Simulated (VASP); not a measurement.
Input of a VASP 6.6.1 run:

File INCAR:

```
ALGO = Normal
EDIFF = 1E-6
ENCUT = 400
GGA = PE
GGA_COMPAT = False
ISIF = 2
ISMEAR = -1
LASPH = True
LCHARG = False
LREAL = False
LWAVE = False
NBANDS = 118
NELM = 120
PREC = Accurate
SIGMA = 0.5
```

Contents of KPOINTS:

```
k-points
0
Gamma
  4 4 2
```

Contents of POSCAR:

```
Ru
1.0
    5.4830553700      0.0000000600      0.0000000000
   -2.7415277300      4.7484652100      0.0000000000
    0.0000000000      0.0000000000      8.7086425000
Ru
15
Direct
    0.1692271016      0.3296547243      0.1325293810
    0.2891496979      0.2067419554      0.4328782586
    0.3290100019      0.1693081753      0.8651945467
    0.1670853971      0.8411709496      0.1205735567
    0.3255819543      0.6874155830      0.3702272771
    0.1704649538      0.8076251631      0.6291434055
    0.3327937202      0.6557775707      0.8762636657
    0.6578842512      0.3319082884      0.1200304181
    0.8108411075      0.1734006495      0.3701410409
    0.6884830842      0.3279743854      0.6291270999
    0.8437987841      0.1667064861      0.8759451315
    0.6646432830      0.8348162585      0.1222978208
    0.8272918179      0.6705122202      0.3742583302
    0.6691067821      0.8313833597      0.6233041487
    0.8354128230      0.6637422431      0.8735198396
```

Potentials or basis: VASP PAW PBE potentials, release 64 (Ru_pv).

Command:

```bash
$ cat potpaw_PBE.64/Ru_pv/POTCAR > POTCAR
$ mpirun -np 1 vasp_std > vasp.out
```

Question: Estimate the band gap on the k mesh.

Answer: Zero (bands 105 and 106 overlap by 1.11 eV).

Question: What does it give for the pressure?

Answer: -5.7 GPa.

Question: Estimate the largest force.

Answer: 1.246 eV/Å.

Forces in eV/Å, atoms in the order of the input:
```
Ru  -0.069  0.044 -0.034
Ru   0.619 -0.341 -1.026
Ru  -0.009  0.009  0.195
Ru  -0.031  0.008  0.100
Ru   0.038 -0.111  0.138
Ru  -0.172  0.131  0.039
Ru  -0.043  0.016  0.017
Ru  -0.024  0.022  0.110
Ru   0.110  0.020  0.139
Ru  -0.179  0.081  0.040
Ru  -0.047  0.029  0.019
Ru  -0.030  0.012  0.072
Ru  -0.022  0.007  0.067
Ru  -0.105  0.056  0.090
Ru  -0.037  0.017  0.034
```

Caveat: the k points lie up to 0.36 Å⁻¹ apart, too coarse for converged energies and pressures of a metal; so wide a smearing shifts energies and pressures.

Run time: the PBE single point behind this (15 atoms in its input) took 22 min of wall time on one MPI rank of AMD EPYC 7R43 (Zen 3). The host was shared with other jobs, which can slow a run.

Follow-up:

There is a warning in the output of the VASP run above:

```
Your highest band is occupied at some k-points! Unless you are
performing a calculation for an insulator or semiconductor, without
unoccupied bands, you have included TOO FEW BANDS!! Please increase
the parameter NBANDS in file INCAR to ensure that the highest band
is unoccupied at all k-points. It is always recommended to include
a few unoccupied bands to accelerate the convergence of
molecular-dynamics runs (even for insulators or semiconductors),
since the presence of unoccupied bands improves wavefunction
prediction and helps to suppress 'band-crossings'.
```

With 118 bands the highest one wasn't always empty. A run without an empty band can't tell whether further states should be occupied, and if they should, its results are off.

The run was repeated with this line in the INCAR, all else as before:

```
NBANDS = 166
```

The warning no longer appears.

|  | first run | second run |
| --- | --- | --- |
| energy per atom, σ → 0 (eV) | -8.9704 | -8.9465 |
| pressure (GPa) | -5.73 | -4.56 |
| largest force on an atom (eV/Å) | 1.246 | 1.240 |

With the change the energy per atom rises by 0.0239 eV and the pressure rises by 1.17 GPa. As far as this setting goes, the second run's values are the better ones. The other settings and the input cell are as before, and weren't tested.

Both runs used VASP 6.6.1, the later one in a build with local bug fixes that don't change this comparison. The second took 9.0 min on one core of an Intel Xeon 6975P-C, on a shared host.
